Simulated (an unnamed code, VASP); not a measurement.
## One calculation of LuBeSi4, two programs

Contents of INCAR:

```
ALGO = Normal
EDIFF = 1E-6
EDIFFG = -0.04
ENCUT = 600
GGA = PE
IBRION = 2
ISIF = 3
ISMEAR = 0
LASPH = T
LCHARG = F
LREAL = F
LWAVE = F
NELM = 80
NSW = 90
PREC = Accurate
SIGMA = 0.1
```

File KPOINTS:

```
k-points
0
Gamma
  6 6 2
```

POSCAR

```
LuBeSi4
1.0
    3.0442046900      0.0000000000      0.0000000000
   -1.5221023500      2.6363586000      0.0000000000
    0.0000000000      0.0000000000     11.5148671400
Lu Be Si
1 1 4
Direct
    0.0000000000      0.0000000000      0.0000000000
    0.0000000000      0.0000000000      0.5000000000
    0.6666666700      0.3333333300      0.8719140300
    0.6666666700      0.3333333300      0.3771010000
    0.3333333300      0.6666666700      0.6228990000
    0.3333333300      0.6666666700      0.1280859700
```

Input for the unnamed code:

```yaml
crystal:
  lattice:
    - [3.04420469, 0.0, 0.0]
    - [-1.52210235, 2.6363586, 0.0]
    - [0.0, 0.0, 11.51486714]
  atoms:
    - { symbol: Lu, position: [0.0, 0.0, 0.0] }
    - { symbol: Be, position: [0.0, 0.0, 0.5] }
    - { symbol: Si, position: [0.66666667, 0.33333333, 0.87191403] }
    - { symbol: Si, position: [0.66666667, 0.33333333, 0.377101] }
    - { symbol: Si, position: [0.33333333, 0.66666667, 0.622899] }
    - { symbol: Si, position: [0.33333333, 0.66666667, 0.12808597] }
basis:
  ecutwfc: 420
kpoints:
  mp_grid: { grid: [6, 6, 2] }
hamiltonian:
  xc: pbe
scf:
  occupations: { method: gaussian, width: 0.1 }
  lower_state_search: "off"
output:
  forces: true
  stress: true
  eigenvalues: true
relax:
  adjacent_minimum: "off"
  f_tol: 0.04
  max_steps: 70
  cell: { stress_tol: 0.4 }
```

Change from the starting cell: species swapped into the TaTiTe4 type (P-3m1, No. 164).

Alike in both runs: task relaxation of cell and atoms; functional PBE; k mesh 6 × 6 × 2; occupations gaussian, width 0.1 eV; no spin polarisation.

|  | VASP | unnamed code |
| --- | --- | --- |
| version | VASP 6.6.1 | unnamed code |
| potentials or method | VASP PAW PBE potentials, release 64 (Lu, Be, Si), cutoff 600 eV | scalar-relativistic, plane waves, PAW |
| valence electrons in the cell | 43 | 43 |

```tsv
	VASP	unnamed code	unnamed code less VASP
gap on the k mesh at the Fermi level, each at its own relaxed structure (eV)	none	none	-
relaxed volume (Å³/atom)	15.84	15.80	-0.038
relaxed cell length with the largest relative difference (Å)	3.059	3.056	-0.0029
```

A gap of «none» marks a metal or a gap that the smearing closes.

The k mesh is coarse, so the values compare programs but aren't converged. Spin-orbit coupling is off throughout. Noted on VASP's run: too few bands were computed for a metal, which may touch its energy and stress.

Run times:

- unnamed code: 19 s of wall time on 1 thread of an Intel Xeon 6975P-C (Granite Rapids), started by `dft run input.yaml --threads 1 --pin off --max-ram 2560MiB --backend cpu --events-out ev --progress --plain --runs-dir out`.

Each time is that of a single run on a host shared with other jobs, which can slow it. The unnamed code's time covers its whole relaxation, of 10 steps. The unnamed code was a development build. These times show the scale of the cost.

A second look at the settings:

The output of the VASP run above holds a warning:

```
Your highest band is occupied at some k-points! Unless you are
performing a calculation for an insulator or semiconductor, without
unoccupied bands, you have included TOO FEW BANDS!! Please increase
the parameter NBANDS in file INCAR to ensure that the highest band
is unoccupied at all k-points. It is always recommended to include
a few unoccupied bands to accelerate the convergence of
molecular-dynamics runs (even for insulators or semiconductors),
since the presence of unoccupied bands improves wavefunction
prediction and helps to suppress 'band-crossings'.
```

With 25 bands the highest one wasn't always empty. A run without an empty band can't tell whether further states should be occupied, and if they should, its results are off.

The run was repeated with this line in the INCAR, all else as before:

```
NBANDS = 35
```

The warning no longer appears.

|  | first run | second run |
| --- | --- | --- |
| relaxed volume per atom (Å³) | 15.84 | 15.85 |
| relaxed length of the first cell vector (Å) | 3.059 | 3.060 |

Here the values hardly move, which could only be known by checking.

Both runs used VASP 6.6.1, the later one in a build with local bug fixes.
